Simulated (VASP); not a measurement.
# Electronic screening in Si, part 4 of 6

Aim: the electronic dielectric tensor of Si by several methods and functionals. The cell has space group Fd-3m, a computed entry that need not be the common form of this compound. The start is a computed cell from the Materials Project.

VASP 6.6.1, plane waves and PAW; the level of theory is named at each step.

So far, mean electronic dielectric tensor with local fields: step 3 (DFPT at PBE) 13.6; step 4 (finite field at PBE) 12.8.

## 5. Finite field at r2SCAN

This step: r2SCAN; plane waves and PAW (Si) (VASP 6.6.1).

Perturbation theory isn't at hand for every functional, but a small finite field (LCALCEPS) is; this run is at r2SCAN.

Contents of INCAR:

```
SYSTEM = Si
PREC = Accurate
ENCUT = 400
EDIFF = 1E-08
NELM = 100
ISMEAR = 0
SIGMA = 0.01
LREAL = .FALSE.
ALGO = Normal
METAGGA = R2SCAN
LASPH = .TRUE.
NBANDS = 10
LWAVE = .FALSE.
LCHARG = .FALSE.
KPAR = 2
LCALCEPS = .TRUE.
EFIELD_PEAD = 0.005 0.005 0.005
```

Contents of POSCAR:

```
Si
1.0
    0.0000000000      2.7218511865      2.7218511865
    2.7218511865      0.0000000000      2.7218511865
    2.7218511865      2.7218511865      0.0000000000
Si
2
Direct
    0.5000000000      0.5000000000      0.5000000000
    0.7500000000      0.7500000000      0.7500000000
```

Contents of KPOINTS:

```
Automatic mesh
0
Gamma
9 9 9
0 0 0
```

PAW data sets: Si (PBE family, release 64).

Launch:

```
> mpirun -np 2 vasp_std
```

The program printed:

```text
[banner, memory and clock lines left out]
running    2 mpi-ranks, on    1 nodes
 distrk:  each k-point on    1 cores,    2 groups
 distr:  one band on    1 cores,    1 groups

 POSCAR found type information on POSCAR Si
 POSCAR found :  1 types and       2 ions
|                                                                             |
|               ----> ADVICE to this user running VASP <----                  |
|                                                                             |
|     You enforced a specific xc type in the INCAR file but a different       |
|     [... a line on the potential file left out ...]
|     I HOPE YOU KNOW WHAT YOU ARE DOING!                                     |
|                                                                             |

 LDA part: xc-table for (None), standard interpolation
 POSCAR, INCAR and KPOINTS ok, starting setup
 FFT: planning ... GRIDC
 FFT: planning ... GRID_SOFT
 FFT: planning ... GRID
 WAVECAR not read
 entering main loop
       N       E                     dE             d eps       ncg     rms          rms(c)
DAV:   1    -0.956637675915E+00   -0.95664E+00   -0.30905E+03   700   0.556E+02
DAV:   2    -0.182758555209E+02   -0.17319E+02   -0.16614E+02   980   0.815E+01
DAV:   3    -0.187139380571E+02   -0.43808E+00   -0.43703E+00   880   0.122E+01
[... 9 lines left out ...]
DAV:  13    -0.175498217914E+02    0.16893E-06   -0.18409E-09   422   0.308E-04    0.139E-04
DAV:  14    -0.175498217265E+02    0.64918E-07   -0.16588E-10   394   0.104E-04    0.122E-05
DAV:  15    -0.175498217285E+02   -0.20514E-08   -0.18907E-11   386   0.378E-05
|                                                                             |
|           W    W    AA    RRRRR   N    N  II  N    N   GGGG   !!!           |
|           W    W   A  A   R    R  NN   N  II  NN   N  G    G  !!!           |
|           W    W  A    A  R    R  N N  N  II  N N  N  G       !!!           |
|           W WW W  AAAAAA  RRRRR   N  N N  II  N  N N  G  GGG   !            |
|           WW  WW  A    A  R   R   N   NN  II  N   NN  G    G                |
|           W    W  A    A  R    R  N    N  II  N    N   GGGG   !!!           |
|                                                                             |
|     One or more components of EFIELD_PEAD are too large for comfort. In     |
|     all probability, you are too near to the onset of Zener tunneling.      |
|                                                                             |
|          e |E dot A_1| =  0.00000 > 1/10, E_g/N_1 =  0.00888                |
|          e |E dot A_2| =  0.01361 > 1/10, E_g/N_2 =  0.00888                |
|          e |E dot A_3| =  0.01361 > 1/10, E_g/N_3 =  0.00888                |
|                                                                             |
|     Possible SOLUTIONS:                                                     |
|      ) Choose a smaller electric field.                                     |
|      ) Use a less dense grid of k-points.                                   |
|                                                                             |

       N       E                     dE             d eps       ncg     rms          rms(c)
SDA:   1    -0.175498217304E+02   -0.17550E+02   -0.38973E-11  2050   0.974E-11   0.000E+00
DMP:   2    -0.175498217313E+02   -0.87721E-09   -0.23788E-11  2050   0.371E-11   0.586E-11
 final diagonalization occupied
 p_tot=( -0.163E+02 -0.163E+02 -0.163E+02 )
       N       E                     dE             d eps       ncg     rms          rms(c)
 p_tot=( -0.163E+02 -0.163E+02 -0.163E+02 )
dp_tot=(  0.000E+00  0.000E+00  0.000E+00 )  diag[e(oo)]=(  1.00000    ---      ---   )
SDA:   1    -0.175498217313E+02   -0.87951E-09   -0.12742E-04  2050   0.319E-04   0.000E+00
 p_tot=( -0.163E+02 -0.163E+02 -0.163E+02 )
dp_tot=(  0.255E-02  0.139E-05  0.139E-05 )  diag[e(oo)]=(  3.28680    ---      ---   )
DMP:   2    -0.175498324552E+02   -0.10724E-04   -0.10947E-04  2050   0.161E-04   0.218E-04
 p_tot=( -0.163E+02 -0.163E+02 -0.163E+02 )
dp_tot=(  0.561E-02  0.309E-05  0.309E-05 )  diag[e(oo)]=(  6.03729    ---      ---   )
DMP:   3    -0.175498409520E+02   -0.84968E-05   -0.61005E-05  2050   0.740E-05   0.151E-04
 p_tot=( -0.163E+02 -0.163E+02 -0.163E+02 )
dp_tot=(  0.807E-02  0.448E-05  0.448E-05 )  diag[e(oo)]=(  8.24296    ---      ---   )
DMP:   4    -0.175498457069E+02   -0.47549E-05   -0.35138E-05  2050   0.436E-05   0.851E-05
 p_tot=( -0.163E+02 -0.163E+02 -0.163E+02 )
dp_tot=(  0.965E-02  0.541E-05  0.541E-05 )  diag[e(oo)]=(  9.66184    ---      ---   )
DMP:   5    -0.175498485062E+02   -0.27992E-05   -0.19753E-05  2050   0.224E-05   0.520E-05
 p_tot=( -0.163E+02 -0.163E+02 -0.163E+02 )
dp_tot=(  0.106E-01  0.597E-05  0.597E-05 )  diag[e(oo)]=( 10.47313    ---      ---   )
DMP:   6    -0.175498500258E+02   -0.15196E-05   -0.90443E-06  2050   0.887E-06   0.265E-05
 p_tot=( -0.163E+02 -0.163E+02 -0.163E+02 )
dp_tot=(  0.111E-01  0.632E-05  0.632E-05 )  diag[e(oo)]=( 10.94210    ---      ---   )
DMP:   7    -0.175498506846E+02   -0.65884E-06   -0.35910E-06  2050   0.366E-06   0.102E-05
 p_tot=( -0.163E+02 -0.163E+02 -0.163E+02 )
dp_tot=(  0.114E-01  0.655E-05  0.655E-05 )  diag[e(oo)]=( 11.24759    ---      ---   )
DMP:   8    -0.175498509364E+02   -0.25174E-06   -0.14669E-06  2050   0.182E-06   0.356E-06
 p_tot=( -0.163E+02 -0.163E+02 -0.163E+02 )
dp_tot=(  0.117E-01  0.672E-05  0.672E-05 )  diag[e(oo)]=( 11.46188    ---      ---   )
DMP:   9    -0.175498510355E+02   -0.99146E-07   -0.61158E-07  2050   0.868E-07   0.127E-06
 p_tot=( -0.163E+02 -0.163E+02 -0.163E+02 )
dp_tot=(  0.118E-01  0.684E-05  0.684E-05 )  diag[e(oo)]=( 11.60011    ---      ---   )
DMP:  10    -0.175498510743E+02   -0.38809E-07   -0.26027E-07  2050   0.440E-07   0.406E-07
 p_tot=( -0.163E+02 -0.163E+02 -0.163E+02 )
[...]
dp_tot=(  0.000E+00  0.000E+00  0.000E+00 )  diag[e(oo)]=(    ---    1.00000    ---   )
SDA:   1    -0.175498217314E+02   -0.37127E-09   -0.12741E-04  2050   0.319E-04   0.000E+00
 p_tot=( -0.163E+02 -0.163E+02 -0.163E+02 )
dp_tot=(  0.149E-05  0.255E-02  0.145E-05 )  diag[e(oo)]=(    ---    3.28678    ---   )
DMP:   2    -0.175498324552E+02   -0.10724E-04   -0.10947E-04  2050   0.161E-04   0.218E-04
 p_tot=( -0.163E+02 -0.163E+02 -0.163E+02 )
dp_tot=(  0.326E-05  0.561E-02  0.321E-05 )  diag[e(oo)]=(    ---    6.03724    ---   )
DMP:   3    -0.175498409520E+02   -0.84968E-05   -0.61004E-05  2050   0.740E-05   0.151E-04
 p_tot=( -0.163E+02 -0.163E+02 -0.163E+02 )
dp_tot=(  0.453E-05  0.807E-02  0.453E-05 )  diag[e(oo)]=(    ---    8.24290    ---   )
DMP:   4    -0.175498457070E+02   -0.47549E-05   -0.35137E-05  2050   0.436E-05   0.851E-05
 p_tot=( -0.163E+02 -0.163E+02 -0.163E+02 )
dp_tot=(  0.519E-05  0.965E-02  0.528E-05 )  diag[e(oo)]=(    ---    9.66176    ---   )
DMP:   5    -0.175498485062E+02   -0.27992E-05   -0.19753E-05  2050   0.224E-05   0.520E-05
 p_tot=( -0.163E+02 -0.163E+02 -0.163E+02 )
dp_tot=(  0.545E-05  0.106E-01  0.565E-05 )  diag[e(oo)]=(    ---   10.47305    ---   )
DMP:   6    -0.175498500258E+02   -0.15196E-05   -0.90441E-06  2050   0.887E-06   0.265E-05
 p_tot=( -0.163E+02 -0.163E+02 -0.163E+02 )
dp_tot=(  0.557E-05  0.111E-01  0.585E-05 )  diag[e(oo)]=(    ---   10.94203    ---   )
DMP:   7    -0.175498506846E+02   -0.65879E-06   -0.35909E-06  2050   0.366E-06   0.102E-05
 p_tot=( -0.163E+02 -0.163E+02 -0.163E+02 )
dp_tot=(  0.570E-05  0.114E-01  0.603E-05 )  diag[e(oo)]=(    ---   11.24751    ---   )
DMP:   8    -0.175498509363E+02   -0.25173E-06   -0.14669E-06  2050   0.182E-06   0.356E-06
 p_tot=( -0.163E+02 -0.163E+02 -0.163E+02 )
dp_tot=(  0.584E-05  0.117E-01  0.620E-05 )  diag[e(oo)]=(    ---   11.46180    ---   )
DMP:   9    -0.175498510355E+02   -0.99180E-07   -0.61157E-07  2050   0.868E-07   0.127E-06
 p_tot=( -0.163E+02 -0.163E+02 -0.163E+02 )
dp_tot=(  0.597E-05  0.118E-01  0.633E-05 )  diag[e(oo)]=(    ---   11.60003    ---   )
DMP:  10    -0.175498510742E+02   -0.38782E-07   -0.26027E-07  2050   0.440E-07   0.406E-07
 p_tot=( -0.163E+02 -0.163E+02 -0.163E+02 )
dp_tot=(  0.607E-05  0.119E-01  0.643E-05 )  diag[e(oo)]=(    ---   11.66798    ---   )
DMP:  11    -0.175498510907E+02   -0.16435E-07   -0.14922E-07  2050   0.284E-07   0.171E-07
 p_tot=( -0.163E+02 -0.163E+02 -0.163E+02 )
dp_tot=(  0.612E-05  0.119E-01  0.648E-05 )  diag[e(oo)]=(    ---   11.68143    ---   )
DMP:  12    -0.175498511013E+02   -0.10594E-07   -0.10335E-07  2050   0.177E-07   0.157E-07
 p_tot=( -0.163E+02 -0.163E+02 -0.163E+02 )
dp_tot=(  0.613E-05  0.119E-01  0.649E-05 )  diag[e(oo)]=(    ---   11.66323    ---   )
DMP:  13    -0.175498511089E+02   -0.76487E-08   -0.62352E-08  2050   0.910E-08   0.125E-07
 final diagonalization full
 p_tot=( -0.163E+02 -0.163E+02 -0.163E+02 )
dp_tot=(  0.614E-05  0.119E-01  0.650E-05 )  diag[e(oo)]=(    ---   11.63389    ---   )
|                                                                             |
|           W    W    AA    RRRRR   N    N  II  N    N   GGGG   !!!           |
|           W    W   A  A   R    R  NN   N  II  NN   N  G    G  !!!           |
|           W    W  A    A  R    R  N N  N  II  N N  N  G       !!!           |
|           W WW W  AAAAAA  RRRRR   N  N N  II  N  N N  G  GGG   !            |
|           WW  WW  A    A  R   R   N   NN  II  N   NN  G    G                |
|           W    W  A    A  R    R  N    N  II  N    N   GGGG   !!!           |
|                                                                             |
|     One or more components of EFIELD_PEAD are too large for comfort. In     |
|     all probability, you are too near to the onset of Zener tunneling.      |
|                                                                             |
|          e |E dot A_1| =  0.01361 > 1/10, E_g/N_1 =  0.00888                |
|          e |E dot A_2| =  0.01361 > 1/10, E_g/N_2 =  0.00888                |
|          e |E dot A_3| =  0.00000 > 1/10, E_g/N_3 =  0.00888                |
|                                                                             |
|     Possible SOLUTIONS:                                                     |
|      ) Choose a smaller electric field.                                     |
|      ) Use a less dense grid of k-points.                                   |
|                                                                             |

       N       E                     dE             d eps       ncg     rms          rms(c)
SDA:   1    -0.175498217182E+02    0.29383E-04   -0.67243E-09  2050   0.168E-08   0.000E+00
DMP:   2    -0.175498217309E+02   -0.12711E-07   -0.35087E-10  2050   0.315E-09  -0.594E-09
DMP:   3    -0.175498217309E+02   -0.27057E-10   -0.10714E-09  2050   0.250E-09   0.457E-10
[... 3 lines left out ...]
 p_tot=( -0.163E+02 -0.163E+02 -0.163E+02 )
dp_tot=(  0.000E+00  0.000E+00  0.000E+00 )  diag[e(oo)]=(    ---      ---    1.00000 )
SDA:   1    -0.175498217312E+02   -0.27768E-09   -0.12742E-04  2050   0.319E-04   0.000E+00
 p_tot=( -0.163E+02 -0.163E+02 -0.163E+02 )
dp_tot=(  0.140E-05  0.144E-05  0.255E-02 )  diag[e(oo)]=(    ---      ---    3.28679 )
DMP:   2    -0.175498324551E+02   -0.10724E-04   -0.10947E-04  2050   0.161E-04   0.218E-04
 p_tot=( -0.163E+02 -0.163E+02 -0.163E+02 )
dp_tot=(  0.316E-05  0.320E-05  0.561E-02 )  diag[e(oo)]=(    ---      ---    6.03726 )
DMP:   3    -0.175498409520E+02   -0.84968E-05   -0.61005E-05  2050   0.740E-05   0.151E-04
 p_tot=( -0.163E+02 -0.163E+02 -0.163E+02 )
dp_tot=(  0.450E-05  0.449E-05  0.807E-02 )  diag[e(oo)]=(    ---      ---    8.24292 )
DMP:   4    -0.175498457069E+02   -0.47550E-05   -0.35138E-05  2050   0.436E-05   0.851E-05
 p_tot=( -0.163E+02 -0.163E+02 -0.163E+02 )
dp_tot=(  0.527E-05  0.516E-05  0.965E-02 )  diag[e(oo)]=(    ---      ---    9.66179 )
DMP:   5    -0.175498485062E+02   -0.27993E-05   -0.19753E-05  2050   0.224E-05   0.520E-05
 p_tot=( -0.163E+02 -0.163E+02 -0.163E+02 )
dp_tot=(  0.564E-05  0.542E-05  0.106E-01 )  diag[e(oo)]=(    ---      ---   10.47309 )
DMP:   6    -0.175498500258E+02   -0.15196E-05   -0.90443E-06  2050   0.887E-06   0.265E-05
 p_tot=( -0.163E+02 -0.163E+02 -0.163E+02 )
dp_tot=(  0.584E-05  0.554E-05  0.111E-01 )  diag[e(oo)]=(    ---      ---   10.94206 )
DMP:   7    -0.175498506846E+02   -0.65883E-06   -0.35910E-06  2050   0.366E-06   0.102E-05
 p_tot=( -0.163E+02 -0.163E+02 -0.163E+02 )
dp_tot=(  0.601E-05  0.566E-05  0.114E-01 )  diag[e(oo)]=(    ---      ---   11.24755 )
DMP:   8    -0.175498509364E+02   -0.25172E-06   -0.14669E-06  2050   0.182E-06   0.356E-06
 p_tot=( -0.163E+02 -0.163E+02 -0.163E+02 )
dp_tot=(  0.618E-05  0.580E-05  0.117E-01 )  diag[e(oo)]=(    ---      ---   11.46184 )
DMP:   9    -0.175498510355E+02   -0.99158E-07   -0.61157E-07  2050   0.868E-07   0.127E-06
 p_tot=( -0.163E+02 -0.163E+02 -0.163E+02 )
dp_tot=(  0.632E-05  0.593E-05  0.118E-01 )  diag[e(oo)]=(    ---      ---   11.60007 )
DMP:  10    -0.175498510743E+02   -0.38809E-07   -0.26027E-07  2050   0.440E-07   0.406E-07
 p_tot=( -0.163E+02 -0.163E+02 -0.163E+02 )
dp_tot=(  0.641E-05  0.603E-05  0.119E-01 )  diag[e(oo)]=(    ---      ---   11.66802 )
DMP:  11    -0.175498510908E+02   -0.16430E-07   -0.14923E-07  2050   0.284E-07   0.171E-07
 p_tot=( -0.163E+02 -0.163E+02 -0.163E+02 )
dp_tot=(  0.646E-05  0.608E-05  0.119E-01 )  diag[e(oo)]=(    ---      ---   11.68148 )
DMP:  12    -0.175498511013E+02   -0.10579E-07   -0.10335E-07  2050   0.177E-07   0.157E-07
 p_tot=( -0.163E+02 -0.163E+02 -0.163E+02 )
dp_tot=(  0.648E-05  0.610E-05  0.119E-01 )  diag[e(oo)]=(    ---      ---   11.66327 )
DMP:  13    -0.175498511090E+02   -0.76608E-08   -0.62354E-08  2050   0.910E-08   0.125E-07
 final diagonalization full
 p_tot=( -0.163E+02 -0.163E+02 -0.163E+02 )
dp_tot=(  0.648E-05  0.610E-05  0.119E-01 )  diag[e(oo)]=(    ---      ---   11.63394 )
   1 F= -.17549851E+02 E0= -.17549851E+02  d E =-.805389E-29
```

Run time: 11 min. Hardware: 2 MPI ranks of Intel Xeon 6975P-C (Granite Rapids), shared host; peak memory 0.72 GiB.

OUTCAR, selected parts (step 5):

```text
   NELECT =       8.0000    total number of electrons

 Total electronic dipole moment: p[elc]=(     0.00001     0.00001     0.01185 ) |e| Angst

 MACROSCOPIC STATIC DIELECTRIC TENSOR (including local field effects)
 ------------------------------------------------------
          11.633938    -0.000000     0.000000
           0.000000    11.633938    -0.000000
           0.000000    -0.000000    11.633938
 ------------------------------------------------------

 PIEZOELECTRIC TENSOR (including local field effects) (C/m^2)
          XX          YY          ZZ          XY          YZ          ZX
  --------------------------------------------------------------------------------
  x    -0.00000    -0.00000    -0.00000    -0.00000    -0.00000     0.00000
  y    -0.00000    -0.00000    -0.00000     0.00000    -0.00000    -0.00000
  z     0.00000     0.00000    -0.00000     0.00000    -0.00000    -0.00000

 BORN EFFECTIVE CHARGES (including local field effects) (in |e|, cummulative output)
 ---------------------------------------------------------------------------------
 ion    1
    1     0.00000     0.00000     0.00000
    2     0.00000     0.00000     0.00000
    3    -0.00000     0.00000     0.00000
 ion    2
    1     0.00000     0.00000     0.00000
    2     0.00000    -0.00000     0.00000
    3    -0.00000     0.00000     0.00000

  Total       -0.0533048     -0.0533048     -0.0533048      0.0000000      0.0000000      0.0000000
  in kB       -2.1176487     -2.1176487     -2.1176487      0.0000000      0.0000000      0.0000000
  external PRESSURE =      -2.1176487 kB  Pullay stress =       0.0000000 kB

[... 11 parts as in an earlier step ...]

[... 2 further parts left out ...]
```

The PAW data sets were made with PBE, which is usual practice but a small mismatch for other functionals.

Electronic dielectric tensor with local fields:

```
11.63  0.00  0.00
 0.00 11.63  0.00
 0.00  0.00 11.63
```

The Born effective charge vanishes on all sites.

The mean electronic (clamped-ion) dielectric constant is 11.6, -9.2 % against the run before.

## 6. Orbitals for finite field at HSE06

This step: PBE; plane waves and PAW (Si) (VASP 6.6.1).

A hybrid converges faster from good orbitals, so a cheap PBE run writes WAVECAR first.

Contents of INCAR:

```
SYSTEM = Si
PREC = Accurate
ENCUT = 400
EDIFF = 1E-05
NELM = 100
ISMEAR = 0
SIGMA = 0.01
LREAL = .FALSE.
ALGO = Normal
GGA = PE
NBANDS = 10
LORBIT = 11
LWAVE = .TRUE.
LCHARG = .FALSE.
KPAR = 2
```

POSCAR is that of step 5.

Contents of KPOINTS:

```
Automatic mesh
0
Gamma
6 6 6
0 0 0
```

Launch:

```
> mpirun -np 2 vasp_std
```

The program printed:

```text
[... set-up lines as in an earlier step ...]
 entering main loop
       N       E                     dE             d eps       ncg     rms          rms(c)
DAV:   1     0.489611837727E+01    0.48961E+01   -0.27555E+03   320   0.516E+02
DAV:   2    -0.106688999910E+02   -0.15565E+02   -0.15050E+02   458   0.760E+01
DAV:   3    -0.110011765230E+02   -0.33228E+00   -0.33196E+00   386   0.110E+01
[... 5 lines left out ...]
DAV:   9    -0.108236907198E+02   -0.21362E-03   -0.21039E-04   404   0.932E-02    0.580E-02
DAV:  10    -0.108237142761E+02   -0.23556E-04   -0.21083E-05   350   0.281E-02    0.460E-03
DAV:  11    -0.108237150800E+02   -0.80395E-06   -0.18287E-06   210   0.774E-03
   1 F= -.10823715E+02 E0= -.10823715E+02  d E =-.295628E-50
 writing wavefunctions
```

Elapsed: 3 s, on 2 MPI ranks; peak memory 0.26 GiB.

Parts of OUTCAR (step 6):

```text
   k-points           NKPTS =     16   k-points in BZ     NKDIM =     16   number of bands    NBANDS=     10

   NELECT =       8.0000    total number of electrons

 E-fermi :   5.8649

 k-point     1 :       0.0000    0.0000    0.0000
  band No.  band energies     occupation
      1      -6.1483      2.00000
      2       5.7615      2.00000
      3       5.7615      2.00000
      4       5.7615      2.00000
      5       8.3213      0.00000
      6       8.3213      0.00000
      7       8.3213      0.00000
      8       9.0530      0.00000
      9      13.4762      0.00000
    ...

  Total        0.3330380      0.3330380      0.3330380      0.0000000      0.0000000     -0.0000000
  in kB       13.2306532     13.2306532     13.2306532      0.0000000      0.0000000     -0.0000000
  external PRESSURE =      13.2306532 kB  Pullay stress =       0.0000000 kB

 POSITION                                       TOTAL-FORCE (eV/Angst)
 -----------------------------------------------------------------------------------
      2.72185      2.72185      2.72185        -0.000000     -0.000000     -0.000000
      4.08278      4.08278      4.08278         0.000000      0.000000      0.000000
 -----------------------------------------------------------------------------------
    total drift:                                0.000000      0.000000     -0.000000

  FREE ENERGIE OF THE ION-ELECTRON SYSTEM (eV)
  ---------------------------------------------------
  free  energy   TOTEN  =       -10.8237150800 eV

  energy  without entropy=      -10.8237150800  energy(sigma->0) =      -10.82371508

[... 7 parts as in an earlier step ...]

[... 9 further parts left out ...]
```

Numbers from this step:

| Property | Result |
| --- | --- |
| free energy (TOTEN) | -10.82 eV |
| Fermi energy | 5.865 eV |
| pressure | 1.323 GPa |
| gap on the k-mesh | 0.7219 eV |
| least direct gap on the k-mesh | 2.560 eV |

The run ends at a pressure of 1.32 GPa.

## A check: the field's strength, and how tightly its response was converged

The log of the dielectric run in step 5 has this warning:

```text
|     One or more components of EFIELD_PEAD are too large for comfort. In     |
|     all probability, you are too near to the onset of Zener tunneling.      |
|          e |E dot A_1| =  0.00000 > 1/10, E_g/N_1 =  0.00888                |
|          e |E dot A_2| =  0.01361 > 1/10, E_g/N_2 =  0.00888                |
|          e |E dot A_3| =  0.01361 > 1/10, E_g/N_3 =  0.00888                |
|     Possible SOLUTIONS:                                                     |
|      ) Choose a smaller electric field.                                     |
|      ) Use a less dense grid of k-points.                                   |
```

A finite field only has a stable state while its potential drop over the cells that the k mesh samples stays well below the gap. This field is past VASP's margin for that.

The rerun applies a weaker field. A weak field changes the energy so little that EDIFF has to be far tighter too. Changes to INCAR:

```diff
-EDIFF = 1E-08
+EDIFF = 1E-11
-NELM = 100
+NELM = 500
-EFIELD_PEAD = 0.005 0.005 0.005
+EFIELD_PEAD = 0.001 0.001 0.001
```

Before and after:

| run | field (eV/Å) | ε∞ xx | wall time |
| --- | --- | --- | --- |
| first run | 0.005 | 11.634 | 11 min |
| tighter thresholds | 0.005 | 11.542 | 19 min |
| test | 0.002 | 11.542 | 17 min |
| rerun | 0.001 | 11.549 | 9.3 min |

The last two rows agree within 0.007 in ε∞, so these results are converged in this setting to about that. The warning on the field is gone from the rerun's log. The first run was on 2 MPI ranks of Intel Xeon 6975P-C (Granite Rapids), shared host. The new runs used another build of VASP 6.6.1, on 4 MPI ranks of AMD EPYC (Zen 4) in a virtual machine, shared host.

Other runs of this study shared this setting, and were rerun too:

| run | quantity | first | rerun | wall time, on various hosts |
| --- | --- | --- | --- | --- |
| PBE dielectric run, with tighter thresholds too in the rerun | ε∞ xx | 12.811 | 12.761 | 10 min (2 ranks) → 10 min (4 ranks) |

ε∞ xx goes from 11.634 to 11.549 (-0.7 %). The second row already has most of that change, so it comes mainly from how the first run was converged. The other numbers above are still those of the first settings.

(Continued in part 5 of 6.)

[Lines on the potential files, build, host, timing and source positions are cut from VASP's logs without a mark.]

[Logs are printed without paths, hosts, clocks, repeated set-up lines and the standing remarks that a program may print on its own settings, such as how far it seeks lower states.]

[Hosts, paths, dates, database ids (printed as entryN), source tags and the programs' standing remarks are cut or masked in the printed files.]
